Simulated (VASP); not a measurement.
# MgSiN (P4/mmm) in VASP: further runs

The runs below take MgSiN through relaxation of cell and atoms, single point, with PBE.

All numbers are computed with VASP 6.6.1; they aren't measurements. Logs are shortened: lines on timing, memory, paths and dates and some standing lists are left out, and cuts for length are marked.

## (1) The cell of the first run

The structure is tetragonal, space group P4/mmm (No. 123). The conventional cell has a = 3.373 Å, b = 3.373 Å, c = 3.436 Å, α = 90.00°, β = 90.00°, γ = 90.00°. Within 2.3 Å of Mg (site symmetry 4/mmm) lie 2 Si at 1.72 Å. Within 2.3 Å of Si (site symmetry 4/mmm) lie 2 Mg at 1.72 Å. N (site symmetry 4/mmm) has 4 Si at 2.39 Å and 8 Mg at 2.94 Å within 3.2 Å.

## (2) Relaxation of cell and atoms, PBE

INCAR reads:

```
SYSTEM = MgSiN
PREC = Accurate
ENCUT = 600
EDIFF = 1E-7
ISMEAR = 0
SIGMA = 0.1
LREAL = .FALSE.
LASPH = .TRUE.
NELM = 120
ALGO = Normal
ISIF = 3
LWAVE = .FALSE.
LCHARG = .FALSE.
GGA = PE
IBRION = 2
NSW = 90
EDIFFG = -0.04
GGA_COMPAT = .FALSE.
NELMIN = 4
```

KPOINTS reads:

```
regular mesh
0
G
  6 6 6
  0 0 0
```

POSCAR reads:

```
MgSiN
1.0
    3.3733185100      0.0000000000      0.0000000000
    0.0000000000      3.3733185100      0.0000000000
    0.0000000000      0.0000000000      3.4358674100
Mg Si N
1 1 1
Direct
    0.5000000000      0.5000000000      0.5000000000
    0.5000000000      0.5000000000      0.0000000000
    0.0000000000      0.0000000000      0.0000000000
```

Potentials or basis: VASP PAW PBE potentials, release 64 (Mg_sv, Si, N).

Started as:

```sh
> cat potpaw_PBE.64/Mg_sv/POTCAR potpaw_PBE.64/Si/POTCAR potpaw_PBE.64/N/POTCAR > POTCAR
> mpirun -np 1 vasp_std > vasp.out
```

OUTCAR:

```text
SYSTEM = MgSiN
   PREC = Accurate
   ENCUT = 600
   EDIFF = 1E-7
   ISMEAR = 0
   LREAL = .FALSE.
   LASPH = .TRUE.
   NELM = 120
   ISIF = 3
   GGA = PE
   IBRION = 2
   NSW = 90
   EDIFFG = -0.04
   NELMIN = 4

 ion  position               nearest neighbor table
   1  0.500  0.500  0.500-   2 1.72   2 1.72
   2  0.500  0.500  0.000-   1 1.72   1 1.72   3 2.39   3 2.39   3 2.39   3 2.39
   3  0.000  0.000  0.000-   2 2.39   2 2.39   2 2.39   2 2.39

  LATTYP: Found a simple tetragonal cell.
 ALAT       =     3.3733185100
 C/A-ratio  =     1.0185422455

  Lattice vectors:

 A1 = (   3.3733185100,   0.0000000000,   0.0000000000)
 A2 = (   0.0000000000,   3.3733185100,   0.0000000000)
 A3 = (   0.0000000000,   0.0000000000,   3.4358674100)

Analysis of symmetry for initial positions (statically):
=====================================================================
 Subroutine PRICEL returns:
 Original cell was already a primitive cell.

 Routine SETGRP: Setting up the symmetry group for a
 simple tetragonal supercell.

 Subroutine GETGRP returns: Found 16 space group operations
 (whereof 16 operations were pure point group operations)
 out of a pool of 16 trial point group operations.

The static configuration has the point symmetry D_4h.

Analysis of symmetry for dynamics (positions and initial velocities):
=====================================================================
 Subroutine PRICEL returns:
 Original cell was already a primitive cell.

 Routine SETGRP: Setting up the symmetry group for a
 simple tetragonal supercell.

 Subroutine GETGRP returns: Found 16 space group operations
 (whereof 16 operations were pure point group operations)
 out of a pool of 16 trial point group operations.

The dynamic configuration has the point symmetry D_4h.

 Subroutine INISYM returns: Found 16 space group operations
 (whereof 16 operations are pure point group operations),
 and found     1 'primitive' translations

----------------------------------------------------------------------------------------

                                     Primitive cell

  volume of cell :      39.0977

  direct lattice vectors                    reciprocal lattice vectors
     3.373318510  0.000000000  0.000000000     0.296443990  0.000000000  0.000000000
     0.000000000  3.373318510  0.000000000     0.000000000  0.296443990  0.000000000
     0.000000000  0.000000000  3.435867410     0.000000000  0.000000000  0.291047320

  length of vectors
     3.373318510  3.373318510  3.435867410     0.296443990  0.296443990  0.291047320

  position of ions in fractional coordinates (direct lattice)
     0.500000000  0.500000000  0.500000000
     0.500000000  0.500000000  0.000000000
     0.000000000  0.000000000  0.000000000

  ion indices of the primitive-cell ions
   primitive index   ion index
                 1           1
                 2           2
                 3           3

----------------------------------------------------------------------------------------

 KPOINTS: regular mesh

Automatic generation of k-mesh.
 Grid dimensions read from file:
 generate k-points for:    6    6    6

 Generating k-lattice:

  Cartesian coordinates                     Fractional coordinates (reciprocal lattice)
     0.049407332  0.000000000  0.000000000     0.166666667  0.000000000  0.000000000
     0.000000000  0.049407332  0.000000000     0.000000000  0.166666667  0.000000000
     0.000000000  0.000000000  0.048507887     0.000000000  0.000000000  0.166666667

  Length of vectors
     0.049407332  0.049407332  0.048507887

  Shift w.r.t. Gamma in fractional coordinates (k-lattice)
     0.000000000  0.000000000  0.000000000

 Subroutine IBZKPT returns following result:
 ===========================================

 Found     40 irreducible k-points:

 Following reciprocal coordinates:
            Coordinates               Weight
  0.000000  0.000000  0.000000      1.000000
  0.166667  0.000000  0.000000      4.000000
  0.333333  0.000000  0.000000      4.000000
  0.500000  0.000000  0.000000      2.000000
  0.166667  0.166667  0.000000      4.000000
  0.333333  0.166667  0.000000      8.000000
[... 16 lines left out ...]
  0.333333  0.000000  0.333333      8.000000
  0.500000  0.000000  0.333333      4.000000
 [... further k-points ...]
   k-points           NKPTS =     40   k-points in BZ     NKDIM =     40   number of bands    NBANDS=     13
   number of dos      NEDOS =    301   number of ions     NIONS =      3
   total plane-waves  NPLWV =  21952
   dimension x,y,z NGX =    28 NGY =   28 NGZ =   28
   dimension x,y,z NGXF=    56 NGYF=   56 NGZF=   56
   ions per type =               1   1   1
   NGX,Y,Z   is equivalent  to a cutoff of  13.80, 13.80, 13.55 a.u.
   NGXF,Y,Z  is equivalent  to a cutoff of  27.60, 27.60, 27.10 a.u.
 SYSTEM =  MgSiN
   PREC   = accura    normal or accurate (medium, high low for compatibility)
   ISTART =      0    job   : 0-new  1-cont  2-samecut
   ICHARG =      2    charge: 1-file 2-atom 10-const
   ISPIN  =      1    spin polarized calculation?
   LNONCOLLINEAR =      F non collinear calculations
   LSORBIT =      F    spin-orbit coupling
   LASPH  =      T    aspherical Exc in radial PAW
   ENCUT  =  600.0 eV  44.10 Ry    6.64 a.u.   6.74  6.74  6.86*2*pi/ulx,y,z
   NELM   =    120;   NELMIN=  4; NELMDL= -5     # of ELM steps
   EDIFF  = 0.1E-06   stopping-criterion for ELM
   LREAL  =      F    real-space projection
   EDIFFG = -.4E-01   stopping-criterion for IOM
   NSW    =     90    number of steps for IOM
   IBRION =      2    ionic relax: 0-MD 1-quasi-New 2-CG
   NFREE  =      1    steps in history (QN), initial steepest desc. (CG)
   ISIF   =      3    stress and relaxation
   ISYM   =      2    0-nonsym 1-usesym 2-fastsym
   POTIM  = 0.5000    time-step for ionic-motion
   TEBEG  =    0.0;   TEEND  =   0.0 temperature during run
   PSTRESS=    0.0 pullay stress
   NELECT =      19.0000    total number of electrons
   NUPDOWN=      -1.0000    fix difference up-down
   EMIN   =  10.00;   EMAX   =-10.00  energy-range for DOS
   EFERMI =   0.00;   METHOD = LEGACY
   ISMEAR =     0;   SIGMA  =   0.10  broadening in eV -4-tet -1-fermi 0-gaus
   EFERMI_NEDOS =   21; number of points for ismear=-14 and -15
   IALGO  =     38    algorithm
   IMIX   =      4    mixing-type and parameters
     AMIX     =   0.40;   BMIX     =  1.00
     AMIX_MAG =   1.60;   BMIX_MAG =  1.00
  volume/ion in A,a.u.               =      13.03        87.95
  Fermi-wavevector in a.u.,A,eV,Ry     =   1.287090  2.432248 22.539429  1.656601
  Thomas-Fermi vector in A             =   2.419125
   LORBIT       =      0    0 simple, 1 ext, 2 COOP (PROOUT), +10 PAW based schemes
   GGA     = PE    functional components
   LHFCALC =     F    Hartree Fock is set to
   AEXX    =    0.0000 exact exchange contribution
   IVDW    =     0    specifies the selected vdW correction
   LEPSILON=     F    determine dielectric tensor
   LRPA    =     F    only Hartree local field effects (RPA)
 conjugate gradient relaxation of ions
 non-spin polarized calculation
 Gauss-broadening in eV      SIGMA  =   0.10
  energy-cutoff  :      600.00
  volume of cell :       39.10
 maximum number of plane-waves:      1336
 NGX is ok and might be reduce to    28
   NGX = 13   NGY = 13   NGZ = 13

--------------------------------------- Ionic step        1  -------------------------------------------

 number of electron      19.0000003 magnetization

 Free energy of the ion-electron system (eV)
  ---------------------------------------------------
  ext. energy  EPLUGINS =         0.00000000
  ---------------------------------------------------
  free energy    TOTEN  =        -1.45797627 eV

  energy without entropy =       -1.45178346  energy(sigma->0) =       -1.45487986

------------------------ aborting loop because EDIFF is reached ----------------------------------------

  FORCE on cell =-STRESS in cart. coord.  units (eV):
  Direction    XX          YY          ZZ          XY          YZ          ZX
  --------------------------------------------------------------------------------------
  -------------------------------------------------------------------------------------
  Total       -6.1121933     -6.1121933     68.4917530      0.0000000      0.0000000     -0.0000000
  in kB     -250.4704896   -250.4704896   2806.7114691      0.0000000      0.0000000     -0.0000000
  external PRESSURE =     768.5901633 kB  Pullay stress =       0.0000000 kB
[... 92 lines left out ...]
  FREE ENERGIE OF THE ION-ELECTRON SYSTEM (eV)
  ---------------------------------------------------
  free  energy   TOTEN  =        -9.6437990819 eV

  energy  without entropy=       -9.6329665836  energy(sigma->0) =       -9.63838283

 E-fermi :   4.2159     XC(G=0):  -9.5591

 val. band max:        4.2024348433   @ k =   0.0000   0.0000   0.1667
 cond. band min:       4.2311209797   @ k =   0.3333   0.1667   0.1667
 fundamental gap:      0.0286861364
 Fermi energy:         4.2159461174

 k-point     1 :       0.0000    0.0000    0.0000
  band No.  band energies     occupation
      1     -71.9209      2.00000
      2     -38.8160      2.00000
      3     -38.8160      2.00000
      4     -38.5593      2.00000
      5     -10.4591      2.00000
      6      -1.2914      2.00000
      7      -0.0589      2.00000
      8       1.6646      2.00000
      9       1.6646      2.00000
     10       3.6378      2.00000
     11       6.1105      0.00000
     12       9.4051      0.00000
     13      11.0723      0.00000
[... 356 lines left out ...]
      2     -38.8250      2.00000
      3     -38.8112      2.00000
      4     -38.5799      2.00000
      5      -9.2656      2.00000
      6      -4.3370      2.00000
      7       1.2674      2.00000
      8       1.3108      2.00000
      9       2.6607      2.00000
     10       5.3544      0.00000
     11       5.3611      0.00000
     12       7.3267      0.00000
     13       9.4102      0.00000

 [... further k-points ...]

[... ionic steps 4 to 10 ...]

--------------------------------------- Ionic step       11  -------------------------------------------

 number of electron      19.0000067 magnetization

------------------------ aborting loop because EDIFF is reached ----------------------------------------
[... 69 lines left out ...]
--------------------------------------- Ionic step       13  -------------------------------------------

 number of electron      18.9999974 magnetization

 Free energy of the ion-electron system (eV)
  ---------------------------------------------------
  ext. energy  EPLUGINS =         0.00000000
  ---------------------------------------------------
  free energy    TOTEN  =       -12.50109330 eV

  energy without entropy =      -12.49297466  energy(sigma->0) =      -12.49703398

 E-fermi :   7.1562     XC(G=0): -10.7735

 val. band max:        7.1504252608   @ k =   0.3333   0.1667   0.1667
 cond. band min:       7.1634404640   @ k =   0.5000   0.5000   0.5000
 fundamental gap:      0.0130152032
 Fermi energy:         7.1561568697

 k-point     1 :       0.0000    0.0000    0.0000
  band No.  band energies     occupation
      1     -68.7950      2.00000
      2     -35.6713      2.00000
      3     -35.6713      2.00000
      4     -35.4149      2.00000
      5     -11.2651      2.00000
      6       0.0597      2.00000
      7       1.7514      2.00000
      8       2.9606      2.00000
      9       2.9606      2.00000
     10       7.1421      1.15774
     11      10.0079      0.00000
     12      12.1191      0.00000
     13      18.2935      0.00000
[... 398 lines left out ...]
  FREE ENERGIE OF THE ION-ELECTRON SYSTEM (eV)
  ---------------------------------------------------
  free  energy   TOTEN  =       -12.5010932997 eV

  energy  without entropy=      -12.4929746562  energy(sigma->0) =      -12.49703398

 reached required accuracy - stopping structural energy minimisation
```

Run time: 2.6 min. Hardware: 1 thread of AMD EPYC 9R45 (Zen 5), shared host; peak memory 0.15 GiB.

Results:

```
Free energy                            : -12.5011 eV
Relaxed volume                         : 12.41 Å³/atom
Relaxed cell                           : a = 2.792 Å, b = 2.792 Å, c = 4.776 Å, α = 90.00°, β = 90.00°, γ = 90.00°
Space group after relaxing (to 0.05 Å) : P4/mmm (No. 123)
Energy gained by relaxing              : 3681.0 meV/atom
Ionic steps                            : 13
Pressure after relaxing                : -0.1 GPa
```

Step by step:
```
step  energy change (eV)  largest force (eV/Å)  pressure (GPa)  volume (Å³)
   1              0.0000                0.0000           76.86        39.10
   2             15.9155                0.0000         -151.84        66.80
   3             -8.1858                0.0000          -45.81        54.72
   4             -9.8932                0.0000          -20.33        50.59
   5             -9.9448                0.0000          -14.80        49.71
   6             -9.9412                0.0000          -13.57        49.51
   7            -10.7730                0.0000           -4.09        41.41
   8            -10.9414                0.0000            3.97        37.94
   9            -10.4527                0.0000           38.81        31.46
  10            -10.9558                0.0000            6.37        37.17
  11            -10.7954                0.0000           -9.54        37.22
  12            -11.0430                0.0000           -0.29        37.23
  13            -11.0431                0.0000           -0.09        37.23
```

Final structure:
```
Mg Si N
1.0
     2.79194    0.00000    0.00000
     0.00000    2.79194    0.00000
     0.00000    0.00000    4.77612
Mg Si N
1 1 1
Direct
  0.50000 0.50000 0.50000
  0.50000 0.50000 0.00000
  0.00000 0.00000 0.00000
```

Levels at points of the mesh, in eV from the Fermi level:
| k point | band 7 | band 8 | band 9 | band 10 | band 11 | band 12 |
| --- | --- | --- | --- | --- | --- | --- |
| (0.00, 0.00, 0.00) | -5.40 | -4.20 | -4.20 | -0.01 | 2.85 | 4.96 |
| (0.50, 0.00, 0.00) | -4.11 | -3.19 | -1.92 | -0.74 | -0.28 | 5.06 |
| (0.50, 0.50, 0.00) | -8.72 | -4.73 | -2.39 | 0.91 | 3.39 | 3.39 |
| (0.00, 0.00, 0.50) | -4.19 | -4.19 | -2.57 | -0.78 | 4.33 | 5.25 |
| (0.50, 0.00, 0.50) | -4.92 | -3.60 | -3.19 | 1.64 | 2.07 | 3.50 |
| (0.50, 0.50, 0.50) | -8.69 | -4.46 | -2.76 | 0.01 | 1.50 | 1.50 |

Caveat: the cutoff is under 1.25 times the usual one of these potentials, so pressure, stress and relaxed cells hold a basis-set (Pulay) error.

## (3) Single point, PBE

This run uses another cell than the first one, of 15.12 Å³/atom, 1.160 times its volume.

INCAR reads:

```
PREC = Accurate
ENCUT = 520
EDIFF = 1E-6
ISMEAR = 0
SIGMA = 0.1
LREAL = F
LASPH = T
NELM = 80
ALGO = Normal
ISIF = 2
LWAVE = F
LCHARG = F
GGA = PE
NBANDS = 12
```

KPOINTS reads:

```
regular mesh
0
Gamma
  6 6 6
```

POSCAR reads:

```
MgSiN
1.0
    2.7328106364      0.0000000000      0.0000000000
    0.0000000000      2.7328106364      0.0000000000
    0.0000000000      0.0000000000      6.0719010514
Mg Si N
1 1 1
Direct
    0.5000000000      0.5000000000      0.5000000000
    0.5000000000      0.5000000000      0.0000000000
    0.0000000000      0.0000000000      0.0000000000
```

Potentials or basis: VASP PAW PBE potentials, release 64 (Mg, Si, N).

Started as:

```sh
> cat potpaw_PBE.64/Mg/POTCAR potpaw_PBE.64/Si/POTCAR potpaw_PBE.64/N/POTCAR > POTCAR
> mpirun -np 1 vasp_std > vasp.out
```

Wall time 11 s (1 thread of Intel Xeon 6975P-C (Granite Rapids), shared host); peak memory 0.16 GiB.

The run converged. Its results:

```yaml
Free_energy: -14.0879 eV
Pressure: 0.2 GPa
```

Levels at points of the mesh, in eV from the Fermi level:
```
           k point  band 2  band 3  band 4  band 5  band 6  band 7  band 8  band 9
(0.00, 0.00, 0.00)   -7.18   -5.62   -4.46   -4.46   -0.53    1.46    5.23    7.02
(0.50, 0.00, 0.00)  -11.64   -4.16   -3.49   -1.55   -0.88   -0.49    4.59    4.97
(0.50, 0.50, 0.00)   -9.18   -9.18   -3.96   -2.47    1.70    3.43    3.43    4.01
(0.00, 0.00, 0.50)   -7.83   -4.46   -4.46   -3.56   -2.55    2.43    4.09    5.26
(0.50, 0.00, 0.50)  -11.63   -4.35   -3.49   -2.45   -0.10    1.84    2.99    3.51
(0.50, 0.50, 0.50)   -9.18   -9.18   -3.92   -2.51    1.36    2.69    2.69    4.35
```

Caveat: the k points lie up to 0.38 Å⁻¹ apart.

A closer look at the VASP input:

There is a fault in the input of one of the VASP runs behind these results (MgSiN, PBE, 6×6×6 mesh, Mg_sv). ENCUT = 600 eV leaves little margin over the default cutoff (ENMAX) of the Mg_sv potential. An incomplete basis shows most in the stress, where it acts as a false pressure (Pulay stress), and so also in a relaxed cell. The usual choice for stresses is about 1.3 times the largest ENMAX.

The run was repeated with this line in the INCAR, and nothing else changed:

```
ENCUT = 650
```

|  | first run | second run |
| --- | --- | --- |
| relaxed volume per atom (Å³) | 12.41 | 12.67 |
| relaxed length of the first cell vector (Å) | 2.792 | 2.787 |
| relaxed length of the third cell vector (Å) | 4.776 | 4.892 |

With the change the relaxed volume per atom grows by 0.26 Å³ (2.1 %). As far as this setting goes, the second run's values are the better ones. But the second run ends far from its input cell, whose plane waves it kept, so it should be relaxed again from there. The other settings and the input cell are as before, and weren't tested.

Both runs used VASP 6.6.1, the later one in a build with local bug fixes that don't change this comparison. The second took 295 s on one core of an Intel Xeon Platinum 8375C, on a shared host.
